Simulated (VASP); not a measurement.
# BPt16 (a cell with a defect) in VASP: single point with PBE

Aim: the single point of BPt16 (a cell with a defect) with PBE.

Everything below comes from runs of VASP 6.6.1. Logs are shortened: lines on timing, memory, paths and dates and some standing lists are left out, and cuts for length are marked.

**1. The cell of the first run**

The cell holds a defect, 17 atoms: a = 7.055 Å, b = 7.055 Å, c = 7.055 Å, α = 109.47°, β = 109.47°, γ = 109.47°.

**2. Single point, PBE**

INCAR reads:

```
ALGO     = Normal         # electronic algorithm
EDIFF    = 1E-7           # SCF threshold, eV
ENCUT    = 520            # plane-wave cutoff, eV
GGA      = PE             # functional
ISIF     = 2              # what is computed and relaxed
ISMEAR   = -1             # smearing method
LASPH    = True           # aspherical terms in the spheres
LCHARG   = False          # write CHGCAR
LREAL    = Auto         
LWAVE    = False          # write WAVECAR
NBANDS   = 96             # bands
NELM     = 100            # most SCF steps
PREC     = Accurate       # precision mode
SIGMA    = 1.0            # smearing width, eV
```

KPOINTS reads:

```
k-points
0
Gamma
  3 3 3
```

POSCAR reads:

```
BPt16
1.0
   -4.0729267900      4.0729267900      4.0729267900
    4.0729267900     -4.0729267900      4.0729267900
    4.0729267900      4.0729267900     -4.0729267900
Pt B
16 1
Direct
   -0.0100010391      0.0037272951      0.0034845949
   -0.0025274208      0.2649934692      0.7572164095
    0.0446074799      0.5048773538      0.5046288838
   -0.0025657225      0.7574118463      0.2646696235
    0.2394466069     -0.0003864543      0.7485421804
    0.2539151950      0.2478490413      0.5057846866
    0.2539798905      0.5060466604      0.2476559369
    0.2394231594      0.7487834074     -0.0006444997
    0.4910116491      0.0085698815      0.5053476544
    0.4664608764      0.2264645420      0.2262320310
    0.4910482322      0.5056266921      0.0083519792
    0.5114146675      0.7631503487      0.7629064209
    0.7454467405      0.0119613002      0.2530454273
    0.7454601216      0.2533053141      0.0116924518
    0.7457202539      0.5059391210      0.7898290752
    0.7458002946      0.7902273146      0.5057603797
    0.7651426506      0.5115218386      0.5111847346
```

Potentials or basis: VASP PAW PBE potentials, release 64 (Pt, B).

Launch:

```console
> cat potpaw_PBE.64/Pt/POTCAR potpaw_PBE.64/B/POTCAR > POTCAR
> mpirun -np 1 vasp_std > vasp.out
```

OUTCAR:

```text
EDIFF = 1E-7
   ENCUT = 520
   GGA = PE
   ISIF = 2
   ISMEAR = -1
   LASPH = True
   LREAL = Auto
   NELM = 100
   PREC = Accurate

 ion  position               nearest neighbor table
   1  0.990  0.004  0.003-  10 2.75  12 2.76  13 2.85  14 2.85  16 2.88  15 2.88   6 2.90   7 2.90
                             8 2.91   5 2.91   4 2.92   2 2.92
   2  0.997  0.265  0.757-  16 2.74   8 2.79   7 2.83  11 2.84  15 2.85   3 2.86  13 2.90   9 2.92
                            14 2.92   5 2.92   1 2.92   6 2.93
   3  0.045  0.505  0.505-  17 2.00   6 2.69   7 2.69  12 2.70   2 2.86   4 2.86  13 2.86  14 2.86
                             8 2.87   5 2.87  10 3.33  15 3.36  16 3.37
   4  0.997  0.757  0.265-  15 2.74   5 2.79   6 2.83   9 2.84  16 2.85   3 2.86  14 2.90  11 2.92
                            13 2.92   8 2.92   1 2.92   7 2.93
   5  0.239  1.000  0.749-  10 2.75   4 2.79   6 2.83   9 2.85  16 2.85   3 2.87   8 2.89   1 2.91
                            11 2.92  14 2.92   2 2.92  12 2.93
   6  0.254  0.248  0.506-   3 2.69   9 2.74   4 2.83   5 2.83  10 2.84  15 2.84   1 2.90  11 2.90
                             2 2.93  13 2.93  12 2.97   7 2.97
   7  0.254  0.506  0.248-   3 2.69  11 2.74   2 2.83   8 2.83  10 2.84  16 2.84   1 2.90   9 2.90
                             4 2.93  14 2.93  12 2.97   6 2.97
   8  0.239  0.749  0.999-  10 2.75   2 2.79   7 2.83  11 2.85  15 2.86   3 2.87   5 2.89   1 2.91
                             9 2.91  13 2.92   4 2.92  12 2.93
   9  0.491  0.009  0.505-  16 2.73   6 2.74   4 2.84   5 2.85  10 2.87  15 2.88   7 2.90  12 2.90
                             8 2.91  14 2.92   2 2.92  13 2.92
  10  0.466  0.226  0.226-  17 2.04   1 2.75   8 2.75   5 2.75   7 2.84   6 2.84  13 2.85  14 2.85
                             9 2.87  11 2.87  15 3.25  16 3.25   3 3.33
  11  0.491  0.506  0.008-  15 2.73   7 2.74   2 2.84   8 2.85  10 2.87  16 2.88   6 2.90  12 2.90
                             5 2.92   4 2.92  13 2.92  14 2.92
  12  0.511  0.763  0.763-   3 2.70   1 2.76  13 2.82  14 2.82  15 2.84  16 2.84  11 2.90   9 2.90
                             5 2.93   8 2.93   7 2.97   6 2.97
  13  0.745  0.012  0.253-  16 2.74  14 2.78  12 2.82   1 2.85  10 2.85   3 2.86   2 2.90   8 2.92
                            11 2.92   9 2.92   4 2.92   6 2.93
  14  0.745  0.253  0.012-  15 2.74  13 2.78  12 2.82   1 2.85  10 2.85   3 2.86   4 2.90   5 2.92
                             9 2.92   2 2.92  11 2.92   7 2.93
  15  0.746  0.506  0.790-  17 2.03  11 2.73  14 2.74   4 2.74  12 2.84   6 2.84   2 2.85   8 2.86
                             9 2.88   1 2.88  10 3.25  16 3.27   3 3.36
  16  0.746  0.790  0.506-  17 2.03   9 2.73  13 2.74   2 2.74  12 2.84   7 2.84   4 2.85   5 2.85
                            11 2.88   1 2.88  10 3.25  15 3.27   3 3.37
  17  0.765  0.512  0.511-   3 2.00  16 2.03  15 2.03  10 2.04

  LATTYP: Found a body centered cubic cell.
 ALAT       =     8.1458535800

  Lattice vectors:

 A1 = (  -4.0729267900,   4.0729267900,   4.0729267900)
 A2 = (   4.0729267900,  -4.0729267900,   4.0729267900)
 A3 = (   4.0729267900,   4.0729267900,  -4.0729267900)

Analysis of symmetry for initial positions (statically):
=====================================================================
 Subroutine PRICEL returns:
 Original cell was already a primitive cell.

 Routine SETGRP: Setting up the symmetry group for a
 body centered cubic supercell.

 Subroutine GETGRP returns: Found  1 space group operations
 (whereof  1 operations were pure point group operations)
 out of a pool of 48 trial point group operations.

The static configuration has the point symmetry C_1 .

Analysis of symmetry for dynamics (positions and initial velocities):
=====================================================================
 Subroutine PRICEL returns:
 Original cell was already a primitive cell.

 Routine SETGRP: Setting up the symmetry group for a
 body centered cubic supercell.

 Subroutine GETGRP returns: Found  1 space group operations
 (whereof  1 operations were pure point group operations)
 out of a pool of 48 trial point group operations.

The dynamic configuration has the point symmetry C_1 .

 Subroutine INISYM returns: Found  1 space group operations
 (whereof  1 operations are pure point group operations),
 and found     1 'primitive' translations

----------------------------------------------------------------------------------------

                                     Primitive cell

  volume of cell :     270.2588

  direct lattice vectors                    reciprocal lattice vectors
    -4.072926790  4.072926790  4.072926790     0.000000000  0.122761843  0.122761843
     4.072926790 -4.072926790  4.072926790     0.122761843  0.000000000  0.122761843
     4.072926790  4.072926790 -4.072926790     0.122761843  0.122761843  0.000000000

  length of vectors
     7.054516136  7.054516136  7.054516136     0.173611464  0.173611464  0.173611464

  position of ions in fractional coordinates (direct lattice)
     0.989998961  0.003727295  0.003484595
     0.997472579  0.264993469  0.757216410
     0.044607480  0.504877354  0.504628884
     0.997434277  0.757411846  0.264669623
     0.239446607  0.999613546  0.748542180
     0.253915195  0.247849041  0.505784687
[... 9 lines left out ...]
     0.745800295  0.790227315  0.505760380
     0.765142651  0.511521839  0.511184735

  ion indices of the primitive-cell ions
   primitive index   ion index
                 1           1
                 2           2
                 3           3
                 4           4
                 5           5
                 6           6
[... 9 lines left out ...]
                16          16
                17          17

----------------------------------------------------------------------------------------

 KPOINTS: k-points

Automatic generation of k-mesh.
 Grid dimensions read from file:
 generate k-points for:    3    3    3

 Generating k-lattice:

  Cartesian coordinates                     Fractional coordinates (reciprocal lattice)
     0.000000000  0.040920614  0.040920614     0.333333333  0.000000000  0.000000000
     0.040920614  0.000000000  0.040920614     0.000000000  0.333333333  0.000000000
     0.040920614  0.040920614  0.000000000     0.000000000  0.000000000  0.333333333

  Length of vectors
     0.057870488  0.057870488  0.057870488

  Shift w.r.t. Gamma in fractional coordinates (k-lattice)
     0.000000000  0.000000000  0.000000000

 Subroutine IBZKPT returns following result:
 ===========================================

 Found     14 irreducible k-points:

 Following reciprocal coordinates:
            Coordinates               Weight
  0.000000  0.000000  0.000000      1.000000
  0.333333  0.000000  0.000000      2.000000
  0.000000  0.333333  0.000000      2.000000
  0.000000  0.000000  0.333333      2.000000
  0.333333  0.000000 -0.333333      2.000000
  0.333333 -0.333333  0.000000      2.000000
  0.000000  0.333333 -0.333333      2.000000
  0.333333  0.333333  0.000000      2.000000
  0.000000  0.333333  0.333333      2.000000
  0.333333  0.000000  0.333333      2.000000
 -0.333333 -0.333333 -0.333333      2.000000
 -0.333333  0.333333  0.333333      2.000000
  0.333333 -0.333333  0.333333      2.000000
  0.333333  0.333333 -0.333333      2.000000
   k-points           NKPTS =     14   k-points in BZ     NKDIM =     14   number of bands    NBANDS=     96
   number of dos      NEDOS =    301   number of ions     NIONS =     17
   total plane-waves  NPLWV = 157464
   dimension x,y,z NGX =    54 NGY =   54 NGZ =   54
   dimension x,y,z NGXF=   108 NGYF=  108 NGZF=  108
   ions per type =              16   1
   NGX,Y,Z   is equivalent  to a cutoff of  12.73, 12.73, 12.73 a.u.
   NGXF,Y,Z  is equivalent  to a cutoff of  25.45, 25.45, 25.45 a.u.
 SYSTEM =  unknown system
   PREC   = accura    normal or accurate (medium, high low for compatibility)
   ISTART =      0    job   : 0-new  1-cont  2-samecut
   ICHARG =      2    charge: 1-file 2-atom 10-const
   ISPIN  =      1    spin polarized calculation?
   LNONCOLLINEAR =      F non collinear calculations
   LSORBIT =      F    spin-orbit coupling
   LASPH  =      T    aspherical Exc in radial PAW
   ENCUT  =  520.0 eV  38.22 Ry    6.18 a.u.  13.12 13.12 13.12*2*pi/ulx,y,z
   NELM   =    100;   NELMIN=  2; NELMDL= -5     # of ELM steps
   EDIFF  = 0.1E-06   stopping-criterion for ELM
   LREAL  =      T    real-space projection
   EDIFFG = 0.1E-05   stopping-criterion for IOM
   NSW    =      0    number of steps for IOM
   IBRION =     -1    ionic relax: 0-MD 1-quasi-New 2-CG
   NFREE  =      0    steps in history (QN), initial steepest desc. (CG)
   ISIF   =      2    stress and relaxation
   ISYM   =      2    0-nonsym 1-usesym 2-fastsym
   POTIM  = 0.5000    time-step for ionic-motion
   TEBEG  =    0.0;   TEEND  =   0.0 temperature during run
   PSTRESS=    0.0 pullay stress
   NELECT =     163.0000    total number of electrons
   NUPDOWN=      -1.0000    fix difference up-down
   EMIN   =  10.00;   EMAX   =-10.00  energy-range for DOS
   EFERMI =   0.00;   METHOD = LEGACY
   ISMEAR =    -1;   SIGMA  =   1.00  broadening in eV -4-tet -1-fermi 0-gaus
   EFERMI_NEDOS =   21; number of points for ismear=-14 and -15
   IALGO  =     38    algorithm
   IMIX   =      4    mixing-type and parameters
     AMIX     =   0.40;   BMIX     =  1.00
     AMIX_MAG =   1.60;   BMIX_MAG =  1.00
  volume/ion in A,a.u.               =      15.90       107.28
  Fermi-wavevector in a.u.,A,eV,Ry     =   1.383176  2.613824 26.030336  1.913176
  Thomas-Fermi vector in A             =   2.507798
   LORBIT       =      0    0 simple, 1 ext, 2 COOP (PROOUT), +10 PAW based schemes
   GGA     = PE    functional components
   LHFCALC =     F    Hartree Fock is set to
   AEXX    =    0.0000 exact exchange contribution
   IVDW    =     0    specifies the selected vdW correction
   LEPSILON=     F    determine dielectric tensor
   LRPA    =     F    only Hartree local field effects (RPA)
 non-spin polarized calculation
  energy-cutoff  :      520.00
  volume of cell :      270.26
 maximum number of plane-waves:      7296
 NGX is ok and might be reduce to    54
   NGX = 27   NGY = 27   NGZ = 27

 number of electron     163.0000001 magnetization

 Free energy of the ion-electron system (eV)
  ---------------------------------------------------
  ext. energy  EPLUGINS =         0.00000000
  ---------------------------------------------------
  free energy    TOTEN  =      -128.28122239 eV

  energy without entropy =      -85.27490813  energy(sigma->0) =     -106.77806526

 E-fermi :  10.3336     XC(G=0): -12.9382

 val. band max:       10.2910843955   @ k =   0.3333  -0.3333   0.3333
 cond. band min:      10.4481633145   @ k =   0.3333  -0.3333   0.3333
 fundamental gap:      0.1570789190
 Fermi energy:        10.3336185902

 k-point     1 :       0.0000    0.0000    0.0000
  band No.  band energies     occupation
      1      -0.2072      1.99995
      2       2.0027      1.99952
      3       3.2233      1.99837
      4       3.2324      1.99835
      5       3.2480      1.99833
      6       3.8239      1.99703
[... 85 lines left out ...]
     92      11.0553      0.65404
     93      11.0556      0.65390

 k-point     2 :       0.3333    0.0000    0.0000
  band No.  band energies     occupation
      1       0.2600      1.99992
      2       1.7493      1.99963
      3       2.7665      1.99897
      4       3.2765      1.99828
      5       3.3219      1.99820
      6       3.4385      1.99798
[... 1237 lines left out ...]
     92      12.8394      0.15091
     93      12.8631      0.14764
 [bands above 93 left out]

------------------------ aborting loop because EDIFF is reached ----------------------------------------

  FORCE on cell =-STRESS in cart. coord.  units (eV):
  Direction    XX          YY          ZZ          XY          YZ          ZX
  --------------------------------------------------------------------------------------
  -------------------------------------------------------------------------------------
  Total       13.2762913     13.1875213     13.1921537     -1.0046525      0.3612299     -0.9963731
  in kB       78.7059478     78.1796920     78.2071538     -5.9558895      2.1414821     -5.9068067
  external PRESSURE =      78.3642645 kB  Pullay stress =       0.0000000 kB

 VOLUME and BASIS-vectors are now :
 -----------------------------------------------------------------------------
  energy-cutoff  :      520.00
  volume of cell :      270.26
      direct lattice vectors                 reciprocal lattice vectors
    -4.072926790  4.072926790  4.072926790     0.000000000  0.122761843  0.122761843
     4.072926790 -4.072926790  4.072926790     0.122761843  0.000000000  0.122761843
     4.072926790  4.072926790 -4.072926790     0.122761843  0.122761843  0.000000000

 POSITION                                       TOTAL-FORCE (eV/Angst)
 -----------------------------------------------------------------------------------
     -4.00282      4.03120      4.03318        -0.019062      0.008763      0.009019
      0.10075      6.06742      2.05784        -0.000187      0.024753      0.020936
      3.92996      0.18067      0.18270         0.036960     -0.014942     -0.012442
      0.10039      2.05557      6.06938         0.000459      0.021778      0.023860
      6.14486     -0.04735      1.99784        -0.016108      0.012810      0.026855
      2.03532      2.08473     -0.01637         0.005421     -0.008673      0.002333
[... 9 lines left out ...]
      2.24087      1.87898      4.19620         0.025349     -0.025363      0.058517
      1.04904      3.11500      3.11774         0.025994     -0.140826     -0.141199
 -----------------------------------------------------------------------------------
    total drift:                                0.002997      0.014229      0.010727

  FREE ENERGIE OF THE ION-ELECTRON SYSTEM (eV)
  ---------------------------------------------------
  free  energy   TOTEN  =      -128.2812223878 eV

  energy  without entropy=      -85.2749081348  energy(sigma->0) =     -106.77806526
```

It took 23 min on 1 thread of Intel Xeon Platinum 8375C at 2.90GHz (Ice Lake), shared host; peak memory 0.53 GiB.

Results:

```
Free energy   : -128.2812 eV
Pressure      : 7.8 GPa
Largest force : 0.201 eV/Å
```

Forces on the atoms (eV/Å):
```
Pt  -0.019  0.009  0.009
Pt   0.000  0.025  0.021
Pt   0.037 -0.015 -0.012
Pt   0.000  0.022  0.024
Pt  -0.016  0.013  0.027
Pt   0.005 -0.009  0.002
Pt   0.005  0.002 -0.009
Pt  -0.016  0.028  0.012
Pt   0.005  0.003  0.018
Pt  -0.048 -0.018 -0.017
Pt   0.004  0.019  0.004
Pt  -0.002  0.003  0.003
Pt  -0.018  0.003  0.024
Pt  -0.018  0.023  0.002
Pt   0.029  0.060 -0.025
Pt   0.025 -0.025  0.059
B    0.026 -0.141 -0.141
```

Stress tensor (GPa, compression positive):
```
 7.87 -0.60 -0.59
-0.60  7.82  0.21
-0.59  0.21  7.82
```

Levels at points of the mesh, in eV from the Fermi level:
```
           k point  band 84  band 85  band 86  band 87  band 88  band 89
(0.00, 0.00, 0.00)     0.25     0.26     0.49     0.50     0.64     0.64
```

Caveat: the k points lie up to 0.36 Å⁻¹ apart; spin-orbit coupling is left out, which moves the levels of the heavy elements.

A second look at the settings:

There is a warning in the output of the VASP run above:

```
Your highest band is occupied at some k-points! Unless you are
performing a calculation for an insulator or semiconductor, without
unoccupied bands, you have included TOO FEW BANDS!! Please increase
the parameter NBANDS in file INCAR to ensure that the highest band
is unoccupied at all k-points. It is always recommended to include
a few unoccupied bands to accelerate the convergence of
molecular-dynamics runs (even for insulators or semiconductors),
since the presence of unoccupied bands improves wavefunction
prediction and helps to suppress 'band-crossings'.
```

With 96 bands the highest one wasn't always empty. A run without an empty band can't tell whether further states should be occupied, and if they should, its results are off.

The run was repeated with this line in the INCAR, and nothing else changed:

```
NBANDS = 135
```

The warning no longer appears.

|  | first run | second run |
| --- | --- | --- |
| energy per atom, σ → 0 (eV) | -6.2811 | -6.2643 |
| pressure (GPa) | 7.84 | 8.21 |
| largest force on an atom (eV/Å) | 0.201 | 0.199 |

With the change the energy per atom rises by 0.0168 eV and the pressure rises by 0.37 GPa. As far as this setting goes, the second run's values are the better ones. The other settings and the input cell are as before, and weren't tested.

Both runs used VASP 6.6.1, the later one in a build with local bug fixes that don't change this comparison. The second took 15 min on one core of an Intel Xeon 6975P-C, on a shared host.
